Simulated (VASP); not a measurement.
## PbSe (Clausthalite): G0W0 quasiparticle levels with LDA

Crystal: PbSe (Clausthalite).

```
Pb Se
1.0
     0.00000    3.06969    3.06969
     3.06969    0.00000    3.06969
     3.06969    3.06969    0.00000
Pb Se
1 1
Direct
  0.00000 0.00000 0.00000
  0.50000 0.50000 0.50000
```

| Property | Result |
| --- | --- |
| Program | VASP 6.6.1 |
| Task | G0W0 quasiparticle levels |
| Functional | LDA |
| Potentials or basis | VASP PAW LDA potentials, release 64 (Pb_d_GW, Se_GW) |
| Cutoff | 500 eV |
| k mesh | 4 × 4 × 4 |
| Occupations | gaussian, width 0.01 eV |
| Spin | no spin polarisation |
| Dipole correction | no |
| GW scheme | G0W0 |
| GW iterations | 1 |
| Cutoff of the response function | 80 |
| Frequency points | 48 |
| Empty bands | 60 |
| Further INCAR settings | ALGO = EVGW0; EDIFF = 1e-08; NBANDS = 71 |

| Item | Value |
| --- | --- |
| Band gap on the k mesh, mean-field level | 0.19 eV, direct |
| Quasiparticle gap | 1.07 eV |
| Least direct quasiparticle gap | 1.07 eV |

Mean-field levels at points of the mesh, in eV from the valence-band top:
```
           k point  band 7  band 8  band 9  band 10  band 11  band 12  band 13  band 14  band 15
(0.00, 0.00, 0.00)  -13.54   -6.39   -1.82    -1.82    -1.82     4.59     4.59     4.59     6.51
(0.50, 0.00, 0.00)  -12.48   -8.81   -1.41    -1.41     0.00     0.19     1.63     1.63     8.41
(0.50, 0.50, 0.00)  -12.12   -7.43   -4.94    -3.18    -3.18     3.66     5.48     5.48     5.91
```

It took 6.9 min on 1 thread of Intel Xeon 8259CL (shared host), peak memory 0.56 GiB.

Caveat: the k points lie up to 0.44 Å⁻¹ apart; screening cutoff and mesh are small and nothing is extrapolated, so the quasiparticle values aren't converged; spin-orbit coupling is left out, which moves the levels of the heavy elements. A k mesh can miss the band edges.

Checking the settings:

There is a warning in the output of the VASP run above:

```
Automatic setting of frequency mesh for GW failed. Frequency mesh
properly not suitable for determining QP energies. Consider
increasing number of kpoints.
```

The frequency grid, with NOMEGA = 48 and OMEGAMAX left to VASP, is too coarse for a Kohn–Sham gap of 0.19 eV. The warning speaks of k-points, but it appears when OMEGAMAX/NOMEGA is more than about half the Kohn–Sham gap, and a denser frequency grid ends it on the same k mesh.

The run was repeated with these lines in the INCAR, and nothing else changed:

```
NOMEGA = 352
OMEGAMAX = 30
```

The warning no longer appears. A third run, with NOMEGA = 528, tests whether that is enough.

|  | first run | second run | third run |
| --- | --- | --- | --- |
| quasiparticle gap (eV) | 1.07 | 0.44 | 0.41 |

The coarse grid made the gap 0.63 eV wider than the second run's. Refining further moves it by only 0.03 eV, so about 0.41 eV is the value to keep from these settings. The k mesh, the bands and the response cutoff are unchanged, so this says nothing about their convergence.

All runs used VASP 6.6.1, the later ones in a build with local bug fixes that don't change this comparison. The second took 172 s on one core of an Intel Xeon 6975P-C, on a shared host.

The run was launched with:

```sh
cat potpaw_LDA.64/Pb_d_GW/POTCAR potpaw_LDA.64/Se_GW/POTCAR > POTCAR
cp INCAR.step1 INCAR
mpirun -np 1 vasp_std > vasp.out
cp INCAR.step2 INCAR
mpirun -np 1 vasp_std > vasp.out
cp INCAR.step3 INCAR
mpirun -np 1 vasp_std > vasp.out
```
